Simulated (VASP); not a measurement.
# ZrO2 (Fm-3m) in VASP: G0W0 quasiparticle levels with PBE

Aim: the G0W0 quasiparticle levels of ZrO2 with PBE.

All numbers are computed with VASP 6.6.1; they aren't measurements. Logs are shortened: lines on timing, memory, paths and dates and some standing lists are left out, and cuts for length are marked.

## 1. The cell of the first run

The structure is cubic, space group Fm-3m (No. 225). Conventional cell: a = 5.089 Å, b = 5.089 Å, c = 5.089 Å, α = 90.00°, β = 90.00°, γ = 90.00°. Within 2.9 Å of Zr (site symmetry m-3m) lie 8 O at 2.20 Å. Within 2.9 Å of O (site symmetry -43m) lie 4 Zr at 2.20 Å and 6 O at 2.54 Å.

## 2. G0W0 quasiparticle levels, PBE

Input file POSCAR:

```
ZrO2
1.0
    0.0000000000      2.5447135875      2.5447135875
    2.5447135875      0.0000000000      2.5447135875
    2.5447135875      2.5447135875      0.0000000000
Zr O
1 2
Direct
    0.0000000000      0.0000000000      0.0000000000
    0.2500000000      0.2500000000      0.2500000000
    0.7500000000      0.7500000000      0.7500000000
```

Input file INCAR.step1:

```
SYSTEM = ZrO2
ALGO = Normal
EDIFF = 1E-8
ENCUT = 500
GGA = PE
ISMEAR = 0
LASPH = .TRUE.
LCHARG = .FALSE.
LREAL = .FALSE.
LWAVE = .TRUE.
NELM = 100
PREC = Accurate
SIGMA = 0.01
```

Input file INCAR.step2:

```
SYSTEM = ZrO2
ALGO = Exact
EDIFF = 1E-8
ENCUT = 500
GGA = PE
ISMEAR = 0
ISTART = 1
LASPH = .TRUE.
LCHARG = .FALSE.
LOPTICS = .TRUE.
LREAL = .FALSE.
LWAVE = .TRUE.
NBANDS = 72
NELM = 1
PREC = Accurate
SIGMA = 0.01
```

Input file INCAR.step3:

```
SYSTEM = ZrO2
ALGO = EVGW0
EDIFF = 1E-8
ENCUT = 500
ENCUTGW = 80.0
GGA = PE
ISMEAR = 0
ISTART = 1
LASPH = .TRUE.
LCHARG = .FALSE.
LREAL = .FALSE.
LWAVE = .FALSE.
NBANDS = 72
NBANDSGW = 20
NELMGW = 1
NOMEGA = 48
PREC = Accurate
PRECFOCK = Fast
SIGMA = 0.01
```

Input file KPOINTS:

```
k-points
0
G
  4 4 4
  0 0 0
```

Potentials or basis: VASP PAW PBE potentials, release 64 (Zr_sv_GW, O_GW).

Run with:

```sh
cat potpaw_PBE.64/Zr_sv_GW/POTCAR potpaw_PBE.64/O_GW/POTCAR > POTCAR
cp INCAR.step1 INCAR
mpirun -np 1 vasp_std > vasp.out
cp INCAR.step2 INCAR
mpirun -np 1 vasp_std > vasp.out
cp INCAR.step3 INCAR
mpirun -np 1 vasp_std > vasp.out
```

OUTCAR:

```text
SYSTEM = ZrO2
   EDIFF = 1E-8
   ENCUT = 500
   ENCUTGW = 80.0
   GGA = PE
   ISMEAR = 0
   ISTART = 1
   LASPH = .TRUE.
   LREAL = .FALSE.
   NELMGW = 1
   PREC = Accurate
   PRECFOCK = Fast

 ion  position               nearest neighbor table
   1  0.000  0.000  0.000-   3 2.20   3 2.20   3 2.20   2 2.20   3 2.20   2 2.20   2 2.20   2 2.20

   2  0.250  0.250  0.250-   1 2.20   1 2.20   1 2.20   1 2.20
   3  0.750  0.750  0.750-   1 2.20   1 2.20   1 2.20   1 2.20

  LATTYP: Found a face centered cubic cell.
 ALAT       =     5.0894271750

  Lattice vectors:

 A1 = (   0.0000000000,   2.5447135875,   2.5447135875)
 A2 = (   2.5447135875,   0.0000000000,   2.5447135875)
 A3 = (   2.5447135875,   2.5447135875,   0.0000000000)

Analysis of symmetry for initial positions (statically):
=====================================================================
 Subroutine PRICEL returns:
 Original cell was already a primitive cell.

 Routine SETGRP: Setting up the symmetry group for a
 face centered cubic supercell.

 Subroutine GETGRP returns: Found 48 space group operations
 (whereof 48 operations were pure point group operations)
 out of a pool of 48 trial point group operations.

The static configuration has the point symmetry O_h .

Analysis of symmetry for dynamics (positions and initial velocities):
=====================================================================
 Subroutine PRICEL returns:
 Original cell was already a primitive cell.

 Routine SETGRP: Setting up the symmetry group for a
 face centered cubic supercell.

 Subroutine GETGRP returns: Found 48 space group operations
 (whereof 48 operations were pure point group operations)
 out of a pool of 48 trial point group operations.

The dynamic configuration has the point symmetry O_h .

 Subroutine INISYM returns: Found 48 space group operations
 (whereof 48 operations are pure point group operations),
 and found     1 'primitive' translations

----------------------------------------------------------------------------------------

                                     Primitive cell

  volume of cell :      32.9569

  direct lattice vectors                    reciprocal lattice vectors
     0.000000000  2.544713587  2.544713587    -0.196485767  0.196485767  0.196485767
     2.544713587  0.000000000  2.544713587     0.196485767 -0.196485767  0.196485767
     2.544713587  2.544713587  0.000000000     0.196485767  0.196485767 -0.196485767

  length of vectors
     3.598768468  3.598768468  3.598768468     0.340323331  0.340323331  0.340323331

  position of ions in fractional coordinates (direct lattice)
     0.000000000  0.000000000  0.000000000
     0.250000000  0.250000000  0.250000000
     0.750000000  0.750000000  0.750000000

  ion indices of the primitive-cell ions
   primitive index   ion index
                 1           1
                 2           2
                 3           3

----------------------------------------------------------------------------------------

 KPOINTS: k-points

Automatic generation of k-mesh.
 Grid dimensions read from file:
 generate k-points for:    4    4    4

 Generating k-lattice:

  Cartesian coordinates                     Fractional coordinates (reciprocal lattice)
    -0.049121442  0.049121442  0.049121442     0.250000000  0.000000000  0.000000000
     0.049121442 -0.049121442  0.049121442     0.000000000  0.250000000  0.000000000
     0.049121442  0.049121442 -0.049121442     0.000000000  0.000000000  0.250000000

  Length of vectors
     0.085080833  0.085080833  0.085080833

  Shift w.r.t. Gamma in fractional coordinates (k-lattice)
     0.000000000  0.000000000  0.000000000

 Subroutine IBZKPT returns following result:
 ===========================================

 Found      8 irreducible k-points:

 Following reciprocal coordinates:
            Coordinates               Weight
  0.000000  0.000000  0.000000      1.000000
  0.250000  0.000000  0.000000      8.000000
  0.500000  0.000000  0.000000      4.000000
  0.250000  0.250000  0.000000      6.000000
  0.500000  0.250000  0.000000     24.000000
 -0.250000  0.250000  0.000000     12.000000
  0.500000  0.500000  0.000000      3.000000
 -0.250000  0.500000  0.250000      6.000000
   k-points           NKPTS =      8   k-points in BZ     NKDIM =     64   number of bands    NBANDS=     72
   number of dos      NEDOS =    301   number of ions     NIONS =      3
   total plane-waves  NPLWV =  21952
   dimension x,y,z NGX =    28 NGY =   28 NGZ =   28
   dimension x,y,z NGXF=    56 NGYF=   56 NGZF=   56
   ions per type =               1   2
   NGX,Y,Z   is equivalent  to a cutoff of  12.93, 12.93, 12.93 a.u.
   NGXF,Y,Z  is equivalent  to a cutoff of  25.87, 25.87, 25.87 a.u.
 SYSTEM =  ZrO2
   PREC   = accura    normal or accurate (medium, high low for compatibility)
   ISTART =      1    job   : 0-new  1-cont  2-samecut
   ICHARG =      0    charge: 1-file 2-atom 10-const
   ISPIN  =      1    spin polarized calculation?
   LNONCOLLINEAR =      F non collinear calculations
   LSORBIT =      F    spin-orbit coupling
   LASPH  =      T    aspherical Exc in radial PAW
   ENCUT  =  500.0 eV  36.75 Ry    6.06 a.u.   6.56  6.56  6.56*2*pi/ulx,y,z
   NELM   =     60;   NELMIN=  2; NELMDL=  0     # of ELM steps
   EDIFF  = 0.1E-07   stopping-criterion for ELM
   LREAL  =      F    real-space projection
   EDIFFG = 0.1E-06   stopping-criterion for IOM
   NSW    =      0    number of steps for IOM
   IBRION =     -1    ionic relax: 0-MD 1-quasi-New 2-CG
   NFREE  =      0    steps in history (QN), initial steepest desc. (CG)
   ISIF   =      0    stress and relaxation
   ISYM   =      3    0-nonsym 1-usesym 2-fastsym
   POTIM  = 0.5000    time-step for ionic-motion
   TEBEG  =    0.0;   TEEND  =   0.0 temperature during run
   PSTRESS=    0.0 pullay stress
   NELECT =      24.0000    total number of electrons
   NUPDOWN=      -1.0000    fix difference up-down
   EMIN   =  10.00;   EMAX   =-10.00  energy-range for DOS
   EFERMI =   0.00;   METHOD = LEGACY
   ISMEAR =     0;   SIGMA  =   0.01  broadening in eV -4-tet -1-fermi 0-gaus
   EFERMI_NEDOS =   21; number of points for ismear=-14 and -15
   IALGO  =     38    algorithm
   IMIX   =      4    mixing-type and parameters
     AMIX     =   0.40;   BMIX     =  1.00
     AMIX_MAG =   1.60;   BMIX_MAG =  1.00
  volume/ion in A,a.u.               =      10.99        74.13
  Fermi-wavevector in a.u.,A,eV,Ry     =   1.472865  2.783312 29.515553  2.169332
  Thomas-Fermi vector in A             =   2.587828
   LORBIT       =      0    0 simple, 1 ext, 2 COOP (PROOUT), +10 PAW based schemes
   GGA     = PE    functional components
   LHFCALC =     T    Hartree Fock is set to
   PRECFOCK=fast      Normal, Fast or Accurate (Low or Medium for compatibility)
   ENCUT4O =  -1.0   cutoff for four orbital integrals eV
   NKREDX  =     1    reduce k-point grid by
   NKREDY  =     1    reduce k-point grid by
   NKREDZ  =     1    reduce k-point grid by
   AEXX    =    1.0000 exact exchange contribution
   HFSCREEN=    0.0000 screening length (either q_TF or 0.3 A-1)
   HFSCREENC=   0.0000 screening length for correlation (either q_TF or 0.3 A-1)
   ENCUTFOCK=  -1.0 apply spherical cutoff to Coloumb kernel
   IVDW    =     0    specifies the selected vdW correction
   LEPSILON=     F    determine dielectric tensor
   LRPA    =     F    only Hartree local field effects (RPA)
   LRPAFORCE           =     F    calculate RPA forces
   ENCUTGW             =  80.0    cutoff for response function in eV
   ENCUTGWSOFT         =  64.0    soft cutoff for Coulomb kernel in GW response function in eV
   ENCUTLF             =  -1.0    cutoff for local field effects
   NELMGW              =     1    number of iterations in solving QP/BSE equation
   NELMHF              =     1    number of iterations in the inner HF iteration
   NKREDLFX            =     1    NKREDLFY  =   1   NKREDLFZ  =   1
 non-spin polarized calculation
 Gauss-broadening in eV      SIGMA  =   0.01
  energy-cutoff  :      500.00
  volume of cell :       32.96
 maximum number of plane-waves:       869
 NGX is ok and might be reduce to    28
  NGX = 16; NGY = 16; NGZ = 16
   NGX = 13   NGY = 13   NGZ = 13
 maximum number of plane-waves:        59
 NGX is ok and might be reduce to    14

 QP shifts <psi_nk| G(iteration)W_0 |psi_nk>: iteration 1
 for sc-GW calculations column KS-energies equals QP-energies in previous step
 and V_xc(KS)=  KS-energies - (<T + V_ion + V_H > + <T+V_H+V_ion>^1  + <V_x>^1)

 k-point   1 :       0.0000    0.0000    0.0000
  band No.  KS-energies  QP-energies   sigma(KS)   V_xc(KS)     V^pw_x(r,r')   Z            occupation Imag(sigma)

      1     -40.9438     -42.4158     -22.8740     -20.6358     -34.2796       0.6577       2.0000       1.3607
      2     -18.7701     -20.0783     -21.2697     -19.5151     -27.6444       0.7456       2.0000       0.6207
      3     -18.7701     -20.0783     -21.2697     -19.5151     -27.6444       0.7456       2.0000       0.6207
      4     -18.7701     -20.0783     -21.2697     -19.5151     -27.6444       0.7456       2.0000       0.6207
      5     -11.0744     -12.6549     -21.1634     -18.8709     -30.5903       0.6894       2.0000       1.2793
      6      -8.5155     -10.2352     -23.0588     -20.6946     -32.0196       0.7274       2.0000       1.1027
[... 12 lines left out ...]
     19      21.5185      22.2239      -9.4917     -10.3486      -4.3320       0.8232       0.0000      -0.4228
     20      21.5185      22.2239      -9.4917     -10.3486      -4.3320       0.8232       0.0000      -0.4228

 k-point   2 :       0.2500    0.0000    0.0000
  band No.  KS-energies  QP-energies   sigma(KS)   V_xc(KS)     V^pw_x(r,r')   Z            occupation Imag(sigma)

      1     -40.9196     -42.3933     -22.8834     -20.6525     -34.2818       0.6605       2.0000       1.3543
      2     -19.1329     -20.4240     -21.0019     -19.2427     -27.7918       0.7339       2.0000       0.8075
      3     -18.8051     -20.1213     -21.2536     -19.4879     -27.6540       0.7454       2.0000       0.6385
      4     -18.8051     -20.1213     -21.2536     -19.4879     -27.6540       0.7454       2.0000       0.6385
      5     -10.3895     -12.0018     -21.6392     -19.3364     -30.7096       0.7001       2.0000       1.1967
      6      -8.9493     -10.6327     -22.6809     -20.3426     -31.6270       0.7199       2.0000       1.1192
[... 12 lines left out ...]
     19      20.4886      21.4088     -11.0216     -12.1530      -5.7587       0.8133       0.0000      -0.4403
     20      23.3493      24.1654      -9.9741     -10.9635      -4.5027       0.8248       0.0000      -0.5634
[... 102 lines left out ...]
      3     -18.9444     -20.2752     -21.1747     -19.3702     -27.6785       0.7375       2.0000       0.7075
      4     -18.9444     -20.2752     -21.1747     -19.3702     -27.6785       0.7375       2.0000       0.7075
      5      -9.7266     -11.3522     -22.1133     -19.8024     -31.3062       0.7035       2.0000       1.1956
      6      -8.9530     -10.6099     -22.7150     -20.4440     -31.0895       0.7296       2.0000       1.0219
[... 12 lines left out ...]
     19      20.8031      21.5813     -10.6746     -11.6523      -4.9375       0.7960       0.0000      -0.7158
     20      23.3581      24.9590     -13.1559     -15.1330      -7.2955       0.8097       0.0000      -0.7324

 k-point   8 :      -0.2500    0.5000    0.2500
  band No.  KS-energies  QP-energies   sigma(KS)   V_xc(KS)     V^pw_x(r,r')   Z            occupation Imag(sigma)

      1     -40.8808     -42.3798     -22.8978     -20.6833     -34.2857       0.6769       2.0000       1.3440
      2     -19.2387     -20.5281     -20.9434     -19.1860     -27.8414       0.7337       2.0000       0.8575
      3     -19.2387     -20.5281     -20.9434     -19.1860     -27.8414       0.7337       2.0000       0.8575
      4     -18.9484     -20.2777     -21.1694     -19.3629     -27.6719       0.7359       2.0000       0.7068
      5      -9.3236     -10.9593     -22.4351     -20.1428     -31.1867       0.7136       2.0000       1.0997
      6      -9.3236     -10.9593     -22.4351     -20.1428     -31.1867       0.7136       2.0000       1.0997
[... 12 lines left out ...]
     19      23.0890      24.1629     -11.7728     -13.1069      -6.0490       0.8050       0.0000      -0.6493
     20      23.0890      24.1629     -11.7728     -13.1069      -6.0490       0.8050       0.0000      -0.6493
```

It took 3.2 min on 1 thread of Intel Xeon 8259CL, shared host; peak memory 0.29 GiB.

What came out:

```yaml
Quasiparticle_gap: 4.69 eV
Least_direct_quasiparticle_gap: 5.08 eV
Band_gap_of_the_starting_levels_on_the_mesh: 3.36 eV
Least_direct_gap_of_the_starting_levels_on_the_mesh: 3.81 eV
```

Caveat: the k points lie up to 0.53 Å⁻¹ apart; screening cutoff and mesh are small and nothing is extrapolated, so the quasiparticle values aren't converged.

Checking the settings:

There is a fault in the input of the VASP run above. The frequency grid, with NOMEGA = 48 and OMEGAMAX left to VASP, is too coarse. By default VASP stretches the grid to reach the deepest valence level, and Zr_sv_GW holds deep semicore states, so few points are left for the transitions near the gap.

The run was repeated with these lines in the INCAR, all else as before:

```
NOMEGA = 96
OMEGAMAX = 30
```

A third run, with NOMEGA = 192, tests whether that is enough.

|  | first run | second run | third run |
| --- | --- | --- | --- |
| quasiparticle gap (eV) | 4.69 | 4.62 | 4.61 |
| least direct quasiparticle gap (eV) | 5.08 | 5.02 | 4.99 |

The coarse grid made the gap 0.07 eV wider than the second run's. Refining further moves it by only 0.01 eV, so about 4.61 eV is the value to keep from these settings. The k mesh, the bands and the response cutoff are unchanged, so this says nothing about their convergence.

All runs used VASP 6.6.1, the later ones in a build with local bug fixes that don't change this comparison. The second took 125 s on one core of an Intel Xeon Platinum 8375C, on a shared host.
